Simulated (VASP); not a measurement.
Input of a VASP 6.6.1 run:

Contents of INCAR:

```
SYSTEM = Si2Ge3
ALGO     = Normal         ! electronic algorithm
EDIFF    = 1E-7           ! SCF threshold, eV
EDIFFG   = -0.01          ! ionic threshold
ENCUT    = 600            ! plane-wave cutoff, eV
GGA      = PE             ! functional
IBRION   = 2              ! ionic algorithm
ISIF     = 3              ! what is computed and relaxed
ISMEAR   = 0              ! smearing method
LASPH    = .True.         ! aspherical terms in the spheres
LCHARG   = .False.        ! write CHGCAR
LREAL    = .False.        ! projectors in reciprocal space
LWAVE    = .False.        ! write WAVECAR
NELM     = 80             ! most SCF steps
NSW      = 100            ! ionic steps
PREC     = Accurate       ! precision mode
SIGMA    = 0.1            ! smearing width, eV
```

Contents of KPOINTS:

```
k-points
0
Gamma
  18 18 4
  0 0 0
```

Contents of POSCAR:

```
Si2Ge3
1.0
    2.7562108281      0.0000000000      0.0000000000
   -1.3781054140      2.3869485953      0.0000000000
    0.0000000000      0.0000000000     13.6432834081
Si Ge
2 3
Direct
    0.0000000000      0.0000000000      0.5956318866
    0.0000000000      0.0000000000      0.4043681134
    0.0000000000      0.0000000000      0.7936000112
    0.0000000000      0.0000000000      0.0000000000
    0.0000000000      0.0000000000      0.2063999888
```

Potentials or basis: VASP PAW PBE potentials, release 64 (Si, Ge_d).

Command:

```bash
$ cat potpaw_PBE.64/Si/POTCAR potpaw_PBE.64/Ge_d/POTCAR > POTCAR
$ mpirun -np 1 vasp_std > vasp.out
```

Problem. Estimate the relaxed cell.

Solution. a = 2.799 Å, b = 2.799 Å, c = 13.022 Å, α = 90.00°, β = 90.00°, γ = 120.00°.

Problem. What does it give for the space group after relaxing (to 0.1 Å)?

Solution. P6/mmm (No. 191).

Problem. Predict the relaxed volume.

Solution. 17.67 Å³/atom.

Step by step:
```csv
step,energy change (eV),largest force (eV/Å),pressure (GPa),volume (Å³)
1,0.0000,0.1743,-0.90,89.76
2,-0.1449,0.1158,-0.09,88.35
3,-0.1452,0.1151,-0.08,88.27
4,-0.1452,0.1155,-0.03,88.31
5,-0.1470,0.0972,-0.01,88.27
6,-0.1492,0.0565,0.15,88.18
7,-0.1497,0.0027,-0.10,88.51
8,-0.1497,0.0139,-0.09,88.44
9,-0.1497,0.0165,-0.05,88.43
10,-0.1497,0.0154,-0.05,88.43
11,-0.1497,0.0068,0.03,88.35
```

Caveat: the highest band isn't always empty, so the run may have too few bands.

Time and hardware: the PBE cell relaxation behind this (5 atoms in its input) took 15 min of wall time on one MPI rank of Intel Xeon 6975P-C (Granite Rapids). The host was shared, so the time is rough.

A second look at the settings:

There is a warning in the output of the VASP run above:

```
Your highest band is occupied at some k-points! Unless you are
performing a calculation for an insulator or semiconductor, without
unoccupied bands, you have included TOO FEW BANDS!! Please increase
the parameter NBANDS in file INCAR to ensure that the highest band
is unoccupied at all k-points. It is always recommended to include
a few unoccupied bands to accelerate the convergence of
molecular-dynamics runs (even for insulators or semiconductors),
since the presence of unoccupied bands improves wavefunction
prediction and helps to suppress 'band-crossings'.
```

With 30 bands the highest one wasn't always empty. A run without an empty band can't tell whether further states should be occupied, and if they should, its results are off.

So the calculation was run again with this line in the INCAR, and nothing else changed:

```
NBANDS = 42
```

The warning no longer appears.

|  | first run | second run |
| --- | --- | --- |
| relaxed volume per atom (Å³) | 17.67 | 17.68 |
| relaxed length of the first cell vector (Å) | 2.799 | 2.800 |
| relaxed length of the third cell vector (Å) | 13.022 | 13.023 |

Here the values hardly move, which could only be known by checking.

Both runs used VASP 6.6.1, the later one in a build with local bug fixes. The second took 28 min on one core of an Intel Xeon 6975P-C, on a shared host.
